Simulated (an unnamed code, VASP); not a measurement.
# SnTe2: VASP beside the unnamed code, part 3 of 3

One calculation is typed for both programs; each brings its own data sets. How far apart do they land? The cell is taken from a series of runs on this material, whose earlier steps may have relaxed, scaled, displaced or heated it; both programs get it as it stands.

VASP 6.6.1 and the unnamed code.

So far: Set-up; VASP: zone-centre phonons, PBEsol.

**3. The unnamed code: zone-centre phonons, PBEsol**

Level of this step: the unnamed code beside VASP: Kohn-Sham DFT, plane waves, PBEsol (unnamed code).

The unnamed code runs on its default PAW (the set named soft_2) files.

The same cell, functional, mesh and smearing now go to the unnamed code, which takes its cutoff from its data sets.

The input, input.yaml:

```yaml
crystal:
  lattice:
    - [-5.6243302595, -3.2472085893, 0.0]
    - [-5.6243302595, 3.2472085893, 0.0]
    - [0.0, 0.0, -32.5772407938]
  atoms:
    - { symbol: Sn, position: [0.3333333333, 1.0, 0.6930372322] }
    - { symbol: Sn, position: [0.0, 0.6666666667, 0.7070137468] }
    - { symbol: Sn, position: [0.6666666667, 0.3333333333, 0.6790607176] }
    - { symbol: Te, position: [0.2801844882, 0.7000696309, 0.6282091329] }
    - { symbol: Te, position: [0.0334029642, 0.3530792142, 0.6282091329] }
    - { symbol: Te, position: [0.6864125476, -0.0531488451, 0.6282091329] }
    - { symbol: Te, position: [0.3864821784, 0.6469207858, 0.7578653315] }
    - { symbol: Te, position: [-0.0197458809, 0.2999303691, 0.7578653315] }
    - { symbol: Te, position: [0.6332637025, 0.0531488451, 0.7578653315] }
  periodic: [true, true, false]
kpoints:
  mp_grid: { grid: [6, 6, 1] }
hamiltonian:
  xc: pbesol
scf:
  occupations: { method: methfessel_paxton, width: 0.15 }
output:
  eigenvalues: true
phonons:
  method: dfpt
```

Started as:

```console
$ dft run input.yaml --threads 8 --pin off --max-ram 14336MiB --backend cpu --events-out ev --progress --plain --runs-dir out
```

Numbers of over 12 decimals in the logs are rounded to 6 here.

Output:

```text
Warning: crystal.symmetry: narrowed to the stabiliser of the run's FFT grids — unitary ops 6 → 3. A phonons.method: dfpt run fills in the rows of the dynamical matrix that it does not solve by its symmetry operations, which is exact only for operations that map its FFT grids onto themselves: filled in by any other, the frequencies could depend on the order in which like atoms are typed, or, by more than the grids' own error, on where the crystal sits among the grids' points. Excluded: 3 operations. The run can therefore solve more perturbations, solve them on more k-points, or both, and cost more. [rest of the remark cut]
Engine: dft, aarch64-unknown-linux-gnu
Pseudopotentials: kind: paw
Pseudopotential: Sn, paw, valence charge 14, recommended cutoff 420 eV (normal), Sn.paw
Pseudopotential: Te, paw, valence charge 16, recommended cutoff 420 eV (normal), Te.paw
Functional definition: PBEsol
  exchange = pbesol_x
  correlation = pbesol_c
Crystal: 9 atoms, lattice volume = 1189.941 Å³
Basis set: ecut = 420 eV, 23221 PW (Γ), exchange–correlation on 90×90×450 points (8 copies of the dense FFT grid, shifted against one another)
Bands: 83, of which v1, the nominal top of the filled ones, is band 69 counted from 1 (68 counted from 0)
Symmetry: 6 space group operations
k-points: 20 of 36 (irreducible under 1 space group operation, time reversal used)
Non-local potential: Sn, projectors of the file, l = 0: 2, l = 1: 2, l = 2: 2, l = 3: 2
Non-local potential: Te, projectors of the file, l = 0: 2, l = 1: 2, l = 2: 2, l = 3: 2
PAW form: soft (Blöchl's): semilocal exchange-correlation on the pseudo side does not see the compensation charge
PAW frozen core: Sn, regenerated for the run's functional, and the local potential with it (the file was generated under x = pbe(κ = 0.804, μ = 0.219515), c = pbe(β = 0.066725))
PAW frozen core: Te, regenerated for the run's functional, and the local potential with it (the file was generated under x = pbe(κ = 0.804, μ = 0.219515), c = pbe(β = 0.066725))
PAW one-centre angular grid: Sn, 590 points (default); XC on 64 Gauss nodes
PAW one-centre angular grid: Te, 590 points (default); XC on 64 Gauss nodes
Initial density: superposition of atomic densities (neutral atoms: chi_scale 0, normalization atom), corrected by the library's trained network
Initial wavefunctions: pseudopotential atomic-orbital guess
Functional: x = pbesol(κ = 0.804, μ = 0.123457), c = pbesol(β = 0.046)
SCF iter   1: F=—  HF=-59257.438864 eV  |F-HF|=—  |Δ(HF+E_count)|=         —  Δρ=1.63e-3  dr2=4.25e-2  ethr=1.77e-3  ⟨swp⟩=16.4  Hψ=10363  notcnv=0
preconditioner: auto → LDOS  [insulator: Δε(μ)=0.190 eV  Ē_g=7.971 eV  σ=0.150 eV  W_gap=0.63  n_scr=120 (ndim 8)  ℏωp=7.5 eV  f_vac=0.741  D(μ)=3.61/eV (n_scr^D=6)  ε∞_Penn≈1.9  β→1.0]
SCF iter   2: F=—  HF=-59257.433687 eV  |F-HF|=—  |Δ(HF+E_count)|=   5.18e-3  S|Δr|=    0.00e0  Δρ=8.48e-4  dr2=1.02e-2  ethr=3.08e-5  ⟨swp⟩=3.8  Hψ=4121  notcnv=0  defer=59
SCF iter   3: F=—  HF=-59257.429642 eV  |F-HF|=—  |Δ(HF+E_count)|=   4.05e-3  S|Δr|=    0.00e0  Δρ=2.80e-4  dr2=1.38e-3  ethr=7.36e-6  ⟨swp⟩=2.9  Hψ=3248  notcnv=0  defer=59
SCF iter   4: F=—  HF=-59257.429253 eV  |F-HF|=—  |Δ(HF+E_count)|=   3.89e-4  S|Δr|=    0.00e0  Δρ=5.57e-5  dr2=4.54e-5  ethr=9.97e-7  ⟨swp⟩=3.0  Hψ=3478  notcnv=0  defer=59
SCF iter   5: F=—  HF=-59257.429259 eV  |F-HF|=—  |Δ(HF+E_count)|=   5.41e-6  S|Δr|=    0.00e0  Δρ=1.37e-5  dr2=2.60e-6  ethr=3.29e-8  ⟨swp⟩=4.2  Hψ=4408  notcnv=0  defer=59
SCF iter   6: F=—  HF=-59257.429116 eV  |F-HF|=—  |Δ(HF+E_count)|=   1.43e-4  S|Δr|=    0.00e0  Δρ=3.69e-6  dr2=1.66e-7  ethr=1.89e-9  ⟨swp⟩=2.6  Hψ=3046  notcnv=0  defer=52
SCF iter   7: F=—  HF=-59257.429116 eV  |F-HF|=—  |Δ(HF+E_count)|=   2.73e-7  S|Δr|=    0.00e0  Δρ=1.02e-6  dr2=1.10e-8  ethr=1.21e-10  ⟨swp⟩=2.9  Hψ=3342  notcnv=0  defer=50
SCF iter   8: F=—  HF=-59257.429116 eV  |F-HF|=—  |Δ(HF+E_count)|=   5.47e-8  S|Δr|=    0.00e0  Δρ=2.65e-7  dr2=1.30e-9  ethr=7.96e-12  ⟨swp⟩=3.4  Hψ=3772  notcnv=0  defer=50
SCF iter   9: F=—  HF=-59257.429116 eV  |F-HF|=—  |Δ(HF+E_count)|=   2.44e-9  S|Δr|=    0.00e0  Δρ=6.65e-8  dr2=7.38e-11  ethr=1.00e-12  ⟨swp⟩=3.0  Hψ=3226  notcnv=0  defer=50
SCF iter  10: F=-59257.429116 eV  HF=-59257.429116 eV  |F-HF|=5.82e-10  |Δ(HF+E_count)|=   1.93e-9  S|Δr|=    0.00e0  Δρ=2.16e-8  dr2=5.24e-12  ethr=1.00e-12  ⟨swp⟩=25.3  Hψ=12905  notcnv=0
SCF 1 converged in 10 iterations: F = -59257.429116 eV  dr2 = 5.24e-12
  greatest PAW one-centre occupation: 0.998 electrons in one spin orbital (limit 2), on the Te atom at site 8 (counted from 0), in its partial waves of l = 2
NSCF: frozen V_eff on 7 k-points
NSCF: frozen V_eff on 8 k-points
DFPT response loops at q = (0, 0, 0) (fractional): preconditioner auto → none (partly filled bands, converged f_vac=0.742); β = 0.50; Anderson in place of MSR1
SCF converged after 10 iterations
Stability not checked: this state was not tested for a lower state beside it, because cold or Methfessel-Paxton smearing, or corrected tetrahedra, fill the levels in a way that the test cannot read (fill_not_monotonic; see scf.lower_state_search)
Free energy (F): -59257.429116 eV
Harris-Foulkes:  -59257.429116 eV  (|F-HF|=5.82e-10)
Internal energy: -59257.435257 eV  (E = F + TS)
E sigma→0 (E₀):  -59257.430652 eV
Entropy (-TS):   0.006141 eV (0.682 meV/atom)
Fermi energy:    -4.898931 eV
--- Per-component energies (eV) ---
  E_band       = -3755.316525
  E_kinetic    = 1644.855159
  E_local      = -293960.419215  (includes V_loc(G=0)·N_el)
  E_nonlocal   = -1939.429826
  E_hartree    = 147376.855095
  E_xc         = -1878.066686
  E_vxc        = -915.173313  (∫ρ·V_xc dr)
  E_paw        = -39699.459988  (= ΣΔE_a)
  E_vpaw       = -3338.857976  (= ΣTr[D̂ρ^β])
  E_aug_tail   = -0.001101  (compensation charges beyond the density's cutoff)
  E_ewald      = 129195.127894
  E_core_change = 3.103410  (= ΣΔE_core)
  E_smearing   = 0.006141  (= −TS)
  E_closure    = -0.000000  (closes the sum)
  Σ components = -59257.429116   (vs F -59257.429116, Δ=0.00e0)
--- Band table (eV; the first three rows and the last of 20) ---
  k-point 0: bands = [... 65 lower, -5.6127, -5.4760, -4.5218, -4.0901, -4.0901, -4.0349, -4.0349, -3.5690, ... 10 higher]
  k-point 1: bands = [... 65 lower, -5.5109, -5.3858, -5.2904, -4.4288, -4.3912, -3.9197, -3.8741, -3.5687, ... 10 higher]
  k-point 2: bands = [... 65 lower, -5.9220, -5.7992, -5.5752, -5.1656, -4.6891, -4.4343, -3.8165, -2.8204, ... 10 higher]
  k-point 19: bands = [... 65 lower, -6.1057, -5.9101, -5.2680, -5.1917, -5.0679, -4.3944, -4.0356, -2.9219, ... 10 higher]
  ° read free of the cell's end (the report's vacuum.weakly_bound_levels)
--- Phonons (Γ-DFPT): 12 representative perturbations + reference (Σ response iterations 121) ---
  ASR residual: 1.883e-4 → 0.000e0 eV/Å²; symmetrization residual: 1.029e-4 eV/Å²
  The last average, over the group as it would stand without the narrowing to the FFT grids, took up to 8.363e-6 eV/Å² of the zone centre's force constants
  ASR residual per site (eV/Å²): 9.81e-5 1.70e-4 1.88e-4 1.18e-4 1.09e-4 1.00e-4 1.04e-4 1.14e-4 1.24e-4
  Γ frequencies (cm⁻¹): -7.59 0.00 0.00 0.00 24.48 24.48 38.31 38.31 39.31 51.14 51.14 65.93 66.18 66.18 75.52 78.68 78.68 91.53 95.21 108.92 108.92 111.55 120.36 122.34 122.34 139.62 139.62
  non-analytic LO–TO correction: not included (Born effective charges unavailable; polar crystals: no LO–TO splitting at Γ)
```

Elapsed: 17 min, on 8 threads of Arm Neoverse V2, shared host.

**4. Side by side**

Known differences besides the potentials themselves: the unnamed code cuts the interaction across the vacuum, VASP repeats the sheet with a dipole correction (LDIPOL); the data sets hold 138 valence electrons in the unnamed code (on its default PAW (the set named soft_2) files) and 78 in VASP; the cutoff is 420 eV in the unnamed code and 500 eV in VASP; the unnamed code makes its cores anew for this functional, VASP keeps those of its PBE data sets. Total energies have different zeros and are not compared.

Zone-centre modes by rising frequency (cm⁻¹; imaginary ones negative):

```
program                                                                                                                                                                     modes
 unnamed    -7.6, 0.0, 0.0, 0.0, 24.5, 24.5, 38.3, 38.3, 39.3, 51.1, 51.1, 65.9, 66.2, 66.2, 75.5, 78.7, 78.7, 91.5, 95.2, 108.9, 108.9, 111.5, 120.4, 122.3, 122.3, 139.6, 139.6
   VASP  -65.5, -0.2, -0.2, 6.8, 25.4, 25.4, 38.7, 38.7, 38.9, 51.6, 51.6, 66.3, 66.3, 67.2, 75.4, 78.9, 78.9, 91.9, 93.1, 109.4, 109.4, 111.8, 116.7, 123.0, 123.0, 140.4, 140.4
```

The two lists differ in the order or number of single and degenerate modes, so they aren't paired one by one; the r.m.s. figure in the results sets the two lists side by side in order. Where the cell holds vacuum, a pressure given here is an average over it and none of the material.

**5. Summary of results**

| Property | Result |
| --- | --- |
| r.m.s. difference of the optical zone-centre modes, each program's sorted by frequency (zone-centre phonons, PBEsol) | 12 cm⁻¹ |

What this shows: The r.m.s. difference of the optical zone-centre modes, each program's sorted by frequency is 12 cm⁻¹ (zone-centre phonons, PBEsol). The data sets hold unlike numbers of valence electrons (138 in the unnamed code and 78 in VASP), so part of the differences may come from the potentials. What causes the difference of the zone-centre phonons, PBEsol pair stays open here. Such differences can come from data sets, numerical settings and the points named under the comparisons, not from the functional's error against experiment.

**Rerun: the dipole correction in a response run**

This part doesn't show the input or log of the main run discussed here.

The input of VASP's phonon run of SnTe2 at PBEsol combines linear response (IBRION = 8) with the dipole correction (LDIPOL). VASP doesn't warn of that, but in this version the combination can spoil the modes that move atoms along the normal.

The rerun leaves the dipole correction out. Changes to INCAR:

```diff
-LDIPOL = .TRUE.
-IDIPOL = 3
-DIPOL = 0.5 0.5 0.693
-LVHAR = .TRUE.
```

VASP rounds the bands to 64 for these ranks. Before and after:

| run | LDIPOL |
| --- | --- |
| first run | on |
| rerun | off |
| finite displacements | on |

The modes in cm⁻¹, with imaginary ones negative and each column sorted, so that a row need not be the same vibration throughout (the rows that differ most):

| no. | first run | rerun | finite displacements | unnamed code, unchanged |
| --- | --- | --- | --- | --- |
| 1 | -65.5 | -9.0 | -7.7 | -7.6 |
| 4 | 6.8 | 0.4 | 0.1 | 0.0 |
| 5 | 25.4 | 25.4 | 24.8 | 24.5 |
| 6 | 25.4 | 25.4 | 24.8 | 24.5 |
| 7 | 38.7 | 38.6 | 38.5 | 38.3 |
| 8 | 38.7 | 38.6 | 38.5 | 38.3 |
| 9 | 38.9 | 39.1 | 39.4 | 39.3 |
| 10 | 51.6 | 51.6 | 51.3 | 51.1 |
| 11 | 51.6 | 51.6 | 51.3 | 51.1 |
| 12 | 66.3 | 66.3 | 66.0 | 65.9 |
| 13 | 66.3 | 66.4 | 66.0 | 66.2 |
| 14 | 67.2 | 66.4 | 66.7 | 66.2 |
| 15 | 75.4 | 75.5 | 75.6 | 75.5 |
| 16 | 78.9 | 78.9 | 78.8 | 78.7 |
| 17 | 78.9 | 78.9 | 78.8 | 78.7 |
| 18 | 91.9 | 91.9 | 92.0 | 91.5 |
| 19 | 93.1 | 95.9 | 96.0 | 95.2 |
| 20 | 109.4 | 109.4 | 109.2 | 108.9 |
| 22 | 111.8 | 111.9 | 111.9 | 111.5 |
| 23 | 116.7 | 120.8 | 121.0 | 120.4 |
| 24 | 123.0 | 123.0 | 122.7 | 122.3 |
| 25 | 123.0 | 123.0 | 122.7 | 122.3 |
| 26 | 140.4 | 140.4 | 140.1 | 139.6 |
| 27 | 140.4 | 140.4 | 140.1 | 139.6 |

Finite displacements (IBRION = 6) are an independent check, and do work with the dipole correction. Row by row, the rerun and that check differ by at most 1.3 cm⁻¹. The first run was on 1 × NVIDIA H100 80GB HBM3 (shared with other runs) with 1 MPI rank × 3 threads of AMD EPYC 7R13 (Zen 3), shared host. The new runs used another build of VASP 6.6.1, on 32 MPI ranks of AMD EPYC (Zen 3) in a virtual machine, shared host.

Row by row, the first run and the rerun differ most at no. 1 (-65.5 against -9.0 cm⁻¹) and no. 4 (6.8 against 0.4 cm⁻¹). Row by row, the rerun and the unnamed code differ by at most 1.5 cm⁻¹. The new values replace the first ones. The other numbers above are still those of the first settings.

[Lines on the potential files, build, host, timing and source positions are cut from VASP's logs without a mark.]

[Logs are printed without paths, hosts, clocks, repeated set-up lines and the standing remarks that a program may print on its own settings, such as how far it seeks lower states.]

[Hosts, paths, dates, database ids (printed as entryN), source tags and the programs' standing remarks are cut or masked in the printed files.]

[VASP runs that did not converge can be left out without a line of their own.]
